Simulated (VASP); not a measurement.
# HfMo14 (a cell with a defect) in VASP: single point with PBE

Aim: the single point of HfMo14 (a cell with a defect) with PBE.

Everything below comes from runs of VASP 6.6.1. Logs are shortened: lines on timing, memory, paths and dates and some standing lists are left out, and cuts for length are marked.

## Step 1: The cell of the first run

The cell holds a defect, 15 atoms: a = 6.357 Å, b = 6.357 Å, c = 6.357 Å, α = 90.00°, β = 90.00°, γ = 90.00°.

## Step 2: Single point, PBE

Input file INCAR:

```
SYSTEM = HfMo14
PREC     = Accurate       ! precision mode
ENCUT    = 400            ! plane-wave cutoff, eV
EDIFF    = 1E-6           ! SCF threshold, eV
ISMEAR   = -1             ! smearing method
SIGMA    = 0.5            ! smearing width, eV
LREAL    = .FALSE.        ! projectors in reciprocal space
LASPH    = .TRUE.         ! aspherical terms in the spheres
NELM     = 120            ! most SCF steps
ALGO     = Normal         ! electronic algorithm
ISIF     = 2              ! what is computed and relaxed
LWAVE    = .FALSE.        ! write WAVECAR
LCHARG   = .FALSE.        ! write CHGCAR
GGA      = PE             ! functional
NBANDS   = 116            ! bands
GGA_COMPAT= .FALSE.
```

Input file KPOINTS:

```
regular mesh
0
G
  3 3 3
  0 0 0
```

Input file POSCAR:

```
HfMo14
1.0
    6.3565617700      0.0000000000      0.0000000000
    0.0000000000      6.3565617700      0.0000000000
    0.0000000000      0.0000000000      6.3565617700
Mo Hf
14 1
Direct
   -0.0019228949     -0.0027020897     -0.0023850944
    0.0038660837      0.0034051427      0.4981688395
    0.2416444700      0.2409859379      0.7671865981
    0.0040276491      0.4981225881      0.0036249156
    0.2414880962      0.7673269255      0.2411745619
   -0.0215018755      0.5040172842      0.5045033960
    0.2479083909      0.7416828736      0.7418955672
    0.4983901855      0.0034172562      0.0034864760
    0.7676915881      0.2408283055      0.2411849449
    0.5045460291     -0.0216862519      0.5041045955
    0.7424095243      0.2469174464      0.7419100405
    0.5049314576      0.5040125646     -0.0221371246
    0.7423418777      0.7416551857      0.2472539490
    0.7482003907      0.7476763653      0.7478078829
    0.3731820890      0.3728992317      0.3726421745
```

Potentials or basis: VASP PAW PBE potentials, release 64 (Mo_sv, Hf_pv).

Run with:

```bash
cat potpaw_PBE.64/Mo_sv/POTCAR potpaw_PBE.64/Hf_pv/POTCAR > POTCAR
mpirun -np 1 vasp_std > vasp.out
```

OUTCAR:

```text
SYSTEM = HfMo14
   PREC = Accurate
   ENCUT = 400
   EDIFF = 1E-6
   ISMEAR = -1
   LREAL = .FALSE.
   LASPH = .TRUE.
   NELM = 120
   ISIF = 2
   GGA = PE

 ion  position               nearest neighbor table
   1  0.998  0.997  0.998-   5 2.63   9 2.63   3 2.63  14 2.75  11 2.79  13 2.79   7 2.79   4 3.17
                             2 3.18   8 3.18   8 3.18   2 3.18   4 3.18
   2  0.004  0.003  0.498-   9 2.68   5 2.68   3 2.74  11 2.75   7 2.75  14 2.79  13 2.84   1 3.18
                            10 3.18   6 3.18   1 3.18   6 3.19  10 3.19  15 3.42
   3  0.242  0.241  0.767-   1 2.63   8 2.68   4 2.69  12 2.72   2 2.74  15 2.77  10 2.89   6 2.90
                            11 3.18   7 3.18   7 3.19  11 3.19
   4  0.004  0.498  0.004-   3 2.69   9 2.69   5 2.74  13 2.75   7 2.75  14 2.79  11 2.84   1 3.17
                            12 3.18   6 3.18   1 3.18   6 3.19  12 3.19  15 3.41
   5  0.241  0.767  0.241-   1 2.63   8 2.68   2 2.68  10 2.72   4 2.74  15 2.77   6 2.90  12 2.90
                            13 3.18   7 3.18   7 3.19  13 3.19
   6  0.978  0.504  0.505-  14 2.63  11 2.68  13 2.68   9 2.72   7 2.74  15 2.77   3 2.90   5 2.90
                             4 3.18   2 3.18   2 3.19   4 3.19
   7  0.248  0.742  0.742-  12 2.68  10 2.68   6 2.74   4 2.75   2 2.75   1 2.79   8 2.84  14 3.18
                             5 3.18   3 3.18  14 3.18   3 3.19   5 3.19  15 3.41
   8  0.498  0.003  0.003-   3 2.68   5 2.68   9 2.74  11 2.75  13 2.75  14 2.79   7 2.84   1 3.18
                            10 3.18  12 3.18   1 3.18  10 3.19  12 3.19  15 3.41
   9  0.768  0.241  0.241-   1 2.63   2 2.68   4 2.69   6 2.72   8 2.74  15 2.77  10 2.89  12 2.90
                            13 3.18  11 3.18  11 3.19  13 3.19
  10  0.505  0.978  0.504-  14 2.64   7 2.68  13 2.69   5 2.72  11 2.74  15 2.77   9 2.89   3 2.89
                             2 3.18   8 3.18   8 3.19   2 3.19
  11  0.742  0.247  0.742-  12 2.68   6 2.68  10 2.74   2 2.75   8 2.75   1 2.79   4 2.84  14 3.17
                             3 3.18   9 3.18  14 3.18   9 3.19   3 3.19  15 3.41
  12  0.505  0.504  0.978-  14 2.63  11 2.68   7 2.68   3 2.72  13 2.74  15 2.77   9 2.90   5 2.90
                             4 3.18   8 3.18   8 3.19   4 3.19
  13  0.742  0.742  0.247-   6 2.68  10 2.69  12 2.74   4 2.75   8 2.75   1 2.79   2 2.84  14 3.18
                             5 3.18   9 3.18  14 3.18   9 3.19   5 3.19  15 3.41
  14  0.748  0.748  0.748-  12 2.63   6 2.63  10 2.64   1 2.75   2 2.79   4 2.79   8 2.79  11 3.17
                            13 3.18   7 3.18   7 3.18  13 3.18  11 3.18
  15  0.373  0.373  0.373-   5 2.77  10 2.77   6 2.77   9 2.77   3 2.77  12 2.77  13 3.41   7 3.41
                             4 3.41   8 3.41  11 3.41   2 3.42

  LATTYP: Found a simple cubic cell.
 ALAT       =     6.3565617700

  Lattice vectors:

 A1 = (   6.3565617700,   0.0000000000,   0.0000000000)
 A2 = (   0.0000000000,   6.3565617700,   0.0000000000)
 A3 = (   0.0000000000,   0.0000000000,   6.3565617700)

Analysis of symmetry for initial positions (statically):
=====================================================================
 Subroutine PRICEL returns:
 Original cell was already a primitive cell.

 Routine SETGRP: Setting up the symmetry group for a
 simple cubic supercell.

 Subroutine GETGRP returns: Found  1 space group operations
 (whereof  1 operations were pure point group operations)
 out of a pool of 48 trial point group operations.

The static configuration has the point symmetry C_1 .

Analysis of symmetry for dynamics (positions and initial velocities):
=====================================================================
 Subroutine PRICEL returns:
 Original cell was already a primitive cell.

 Routine SETGRP: Setting up the symmetry group for a
 simple cubic supercell.

 Subroutine GETGRP returns: Found  1 space group operations
 (whereof  1 operations were pure point group operations)
 out of a pool of 48 trial point group operations.

The dynamic configuration has the point symmetry C_1 .

 Subroutine INISYM returns: Found  1 space group operations
 (whereof  1 operations are pure point group operations),
 and found     1 'primitive' translations

----------------------------------------------------------------------------------------

                                     Primitive cell

  volume of cell :     256.8425

  direct lattice vectors                    reciprocal lattice vectors
[... 69 lines left out ...]
            Coordinates               Weight
  0.000000  0.000000  0.000000      1.000000
  0.333333  0.000000  0.000000      2.000000
  0.000000  0.333333  0.000000      2.000000
  0.000000  0.000000  0.333333      2.000000
  0.333333  0.333333  0.000000      2.000000
  0.000000  0.333333  0.333333      2.000000
  0.333333  0.000000  0.333333      2.000000
 -0.333333  0.333333  0.000000      2.000000
 -0.333333  0.000000  0.333333      2.000000
  0.000000 -0.333333  0.333333      2.000000
  0.333333  0.333333  0.333333      2.000000
 -0.333333  0.333333  0.333333      2.000000
 -0.333333 -0.333333  0.333333      2.000000
  0.333333 -0.333333  0.333333      2.000000
   k-points           NKPTS =     14   k-points in BZ     NKDIM =     14   number of bands    NBANDS=    116
   number of dos      NEDOS =    301   number of ions     NIONS =     15
   total plane-waves  NPLWV =  74088
   dimension x,y,z NGX =    42 NGY =   42 NGZ =   42
   dimension x,y,z NGXF=    84 NGYF=   84 NGZF=   84
   ions per type =              14   1
   NGX,Y,Z   is equivalent  to a cutoff of  10.98, 10.98, 10.98 a.u.
   NGXF,Y,Z  is equivalent  to a cutoff of  21.97, 21.97, 21.97 a.u.
 SYSTEM =  HfMo14
   PREC   = accura    normal or accurate (medium, high low for compatibility)
   ISTART =      0    job   : 0-new  1-cont  2-samecut
   ICHARG =      2    charge: 1-file 2-atom 10-const
   ISPIN  =      1    spin polarized calculation?
   LNONCOLLINEAR =      F non collinear calculations
   LSORBIT =      F    spin-orbit coupling
   LASPH  =      T    aspherical Exc in radial PAW
   ENCUT  =  400.0 eV  29.40 Ry    5.42 a.u.  10.37 10.37 10.37*2*pi/ulx,y,z
   NELM   =    120;   NELMIN=  2; NELMDL= -5     # of ELM steps
   EDIFF  = 0.1E-05   stopping-criterion for ELM
   LREAL  =      F    real-space projection
   EDIFFG = 0.1E-04   stopping-criterion for IOM
   NSW    =      0    number of steps for IOM
   IBRION =     -1    ionic relax: 0-MD 1-quasi-New 2-CG
   NFREE  =      0    steps in history (QN), initial steepest desc. (CG)
   ISIF   =      2    stress and relaxation
   ISYM   =      2    0-nonsym 1-usesym 2-fastsym
   POTIM  = 0.5000    time-step for ionic-motion
   TEBEG  =    0.0;   TEEND  =   0.0 temperature during run
   PSTRESS=    0.0 pullay stress
   NELECT =     206.0000    total number of electrons
   NUPDOWN=      -1.0000    fix difference up-down
   EMIN   =  10.00;   EMAX   =-10.00  energy-range for DOS
   EFERMI =   0.00;   METHOD = LEGACY
   ISMEAR =    -1;   SIGMA  =   0.50  broadening in eV -4-tet -1-fermi 0-gaus
   EFERMI_NEDOS =   21; number of points for ismear=-14 and -15
   IALGO  =     38    algorithm
   IMIX   =      4    mixing-type and parameters
     AMIX     =   0.40;   BMIX     =  1.00
     AMIX_MAG =   1.60;   BMIX_MAG =  1.00
  volume/ion in A,a.u.               =      17.12       115.55
  Fermi-wavevector in a.u.,A,eV,Ry     =   1.521043  2.874355 31.478076  2.313573
  Thomas-Fermi vector in A             =   2.629812
   LORBIT       =      0    0 simple, 1 ext, 2 COOP (PROOUT), +10 PAW based schemes
   GGA     = PE    functional components
   LHFCALC =     F    Hartree Fock is set to
   AEXX    =    0.0000 exact exchange contribution
   IVDW    =     0    specifies the selected vdW correction
   LEPSILON=     F    determine dielectric tensor
   LRPA    =     F    only Hartree local field effects (RPA)
 non-spin polarized calculation
  energy-cutoff  :      400.00
  volume of cell :      256.84
 maximum number of plane-waves:      4697
 NGX is ok and might be reduce to    42
   NGX = 21   NGY = 21   NGZ = 21

 number of electron     205.9999985 magnetization

 Free energy of the ion-electron system (eV)
  ---------------------------------------------------
  ext. energy  EPLUGINS =         0.00000000
  ---------------------------------------------------
  free energy    TOTEN  =      -165.18789452 eV

  energy without entropy =     -153.90286028  energy(sigma->0) =     -159.54537740

 E-fermi :  10.7639     XC(G=0): -12.7862

 val. band max:       10.7579525855   @ k =   0.3333   0.0000   0.3333
 cond. band min:      10.8265663484   @ k =  -0.3333   0.3333   0.0000
 fundamental gap:      0.0686137629
 Fermi energy:        10.7638908010

 k-point     1 :       0.0000    0.0000    0.0000
  band No.  band energies     occupation
      1     -50.2230      2.00000
      2     -50.0661      2.00000
      3     -50.0658      2.00000
      4     -50.0525      2.00000
      5     -50.0519      2.00000
      6     -50.0336      2.00000
[... 1641 lines left out ...]
    114      12.3737      0.07687
    115      12.4310      0.06883
 [bands above 115 left out]

------------------------ aborting loop because EDIFF is reached ----------------------------------------

  FORCE on cell =-STRESS in cart. coord.  units (eV):
  Direction    XX          YY          ZZ          XY          YZ          ZX
  --------------------------------------------------------------------------------------
  -------------------------------------------------------------------------------------
  Total       -2.6906275     -2.6837386     -2.6834979     -4.0052638     -4.0045303     -4.0072711
  in kB      -16.7840725    -16.7410995    -16.7395981    -24.9847433    -24.9801680    -24.9972650
  external PRESSURE =     -16.7549234 kB  Pullay stress =       0.0000000 kB

 VOLUME and BASIS-vectors are now :
 -----------------------------------------------------------------------------
  energy-cutoff  :      400.00
  volume of cell :      256.84
      direct lattice vectors                 reciprocal lattice vectors
     6.356561770  0.000000000  0.000000000     0.157317751  0.000000000  0.000000000
     0.000000000  6.356561770  0.000000000     0.000000000  0.157317751  0.000000000
     0.000000000  0.000000000  6.356561770     0.000000000  0.000000000  0.157317751

 POSITION                                       TOTAL-FORCE (eV/Angst)
 -----------------------------------------------------------------------------------
      6.34434      6.33939      6.34140         0.017414      0.032428      0.018222
      0.02457      0.02164      3.16664         0.021482      0.012738     -0.012051
      1.53603      1.53184      4.87667        -0.001768      0.005337     -0.003385
      0.02560      3.16635      0.02304         0.018552     -0.022051      0.015551
      1.53503      4.87756      1.53304         0.008831     -0.015917      0.004683
      6.21988      3.20382      3.20691         0.008672      0.001847     -0.014682
      1.57585      4.71455      4.71590         0.002076     -0.014520     -0.021004
      3.16805      0.02172      0.02216        -0.001609      0.013991      0.018918
      4.87988      1.53084      1.53311        -0.004795      0.012044     -0.000520
      3.20718      6.21871      3.20437         0.004498     -0.009194      0.001670
      4.71917      1.56955      4.71600        -0.019340      0.019198     -0.016338
      3.20963      3.20379      6.21585        -0.013575     -0.000881      0.019588
      4.71874      4.71438      1.57168        -0.022639     -0.015535      0.014278
      4.75598      4.75265      4.75349        -0.019624     -0.019075     -0.026157
      2.37216      2.37036      2.36872         0.001825     -0.000411      0.001224
 -----------------------------------------------------------------------------------
    total drift:                               -0.000817     -0.000939     -0.000952

  FREE ENERGIE OF THE ION-ELECTRON SYSTEM (eV)
  ---------------------------------------------------
  free  energy   TOTEN  =      -165.1878945203 eV

  energy  without entropy=     -153.9028602771  energy(sigma->0) =     -159.54537740
```

It took 11 min on 1 thread of AMD EPYC 9R45 (Zen 5), shared host; peak memory 0.35 GiB.

What came out:

```
Free energy            : -165.1879 eV
Pressure               : -1.7 GPa
Largest force          : 0.041 eV/Å
Band gap on the k mesh : zero (bands 103 and 104 overlap by 0.84 eV)
```

Forces on the atoms (eV/Å):
```
Mo   0.017  0.032  0.018
Mo   0.021  0.013 -0.012
Mo  -0.002  0.005 -0.003
Mo   0.019 -0.022  0.016
Mo   0.009 -0.016  0.005
Mo   0.009  0.002 -0.015
Mo   0.002 -0.015 -0.021
Mo  -0.002  0.014  0.019
Mo  -0.005  0.012 -0.001
Mo   0.004 -0.009  0.002
Mo  -0.019  0.019 -0.016
Mo  -0.014 -0.001  0.020
Mo  -0.023 -0.016  0.014
Mo  -0.020 -0.019 -0.026
Hf   0.002  0.000  0.001
```

Caveat: so wide a smearing shifts energies and pressures; spin-orbit coupling is left out, which moves the levels of the heavy elements.

The «fundamental gap» in VASP's log is the distance between the sampled levels on either side of the Fermi energy, which even a metal has on a finite mesh.

A closer look at the VASP input:

The output of the VASP run above holds a warning:

```
Your highest band is occupied at some k-points! Unless you are
performing a calculation for an insulator or semiconductor, without
unoccupied bands, you have included TOO FEW BANDS!! Please increase
the parameter NBANDS in file INCAR to ensure that the highest band
is unoccupied at all k-points. It is always recommended to include
a few unoccupied bands to accelerate the convergence of
molecular-dynamics runs (even for insulators or semiconductors),
since the presence of unoccupied bands improves wavefunction
prediction and helps to suppress 'band-crossings'.
```

With 116 bands the highest one wasn't always empty. A run without an empty band can't tell whether further states should be occupied, and if they should, its results are off.

So the calculation was run again with this line in the INCAR, all else as before:

```
NBANDS = 163
```

The warning no longer appears.

|  | first run | second run |
| --- | --- | --- |
| energy per atom, σ → 0 (eV) | -10.6364 | -10.6170 |
| pressure (GPa) | -1.68 | -1.10 |
| largest force on an atom (eV/Å) | 0.041 | 0.033 |

With the change the energy per atom rises by 0.0194 eV and the pressure rises by 0.58 GPa. As far as this setting goes, the second run's values are the better ones. The other settings and the input cell are as before, and weren't tested.

Both runs used VASP 6.6.1, the later one in a build with local bug fixes that don't change this comparison. The second took 6.6 min on one core of an Intel Xeon 6975P-C, on a shared host.
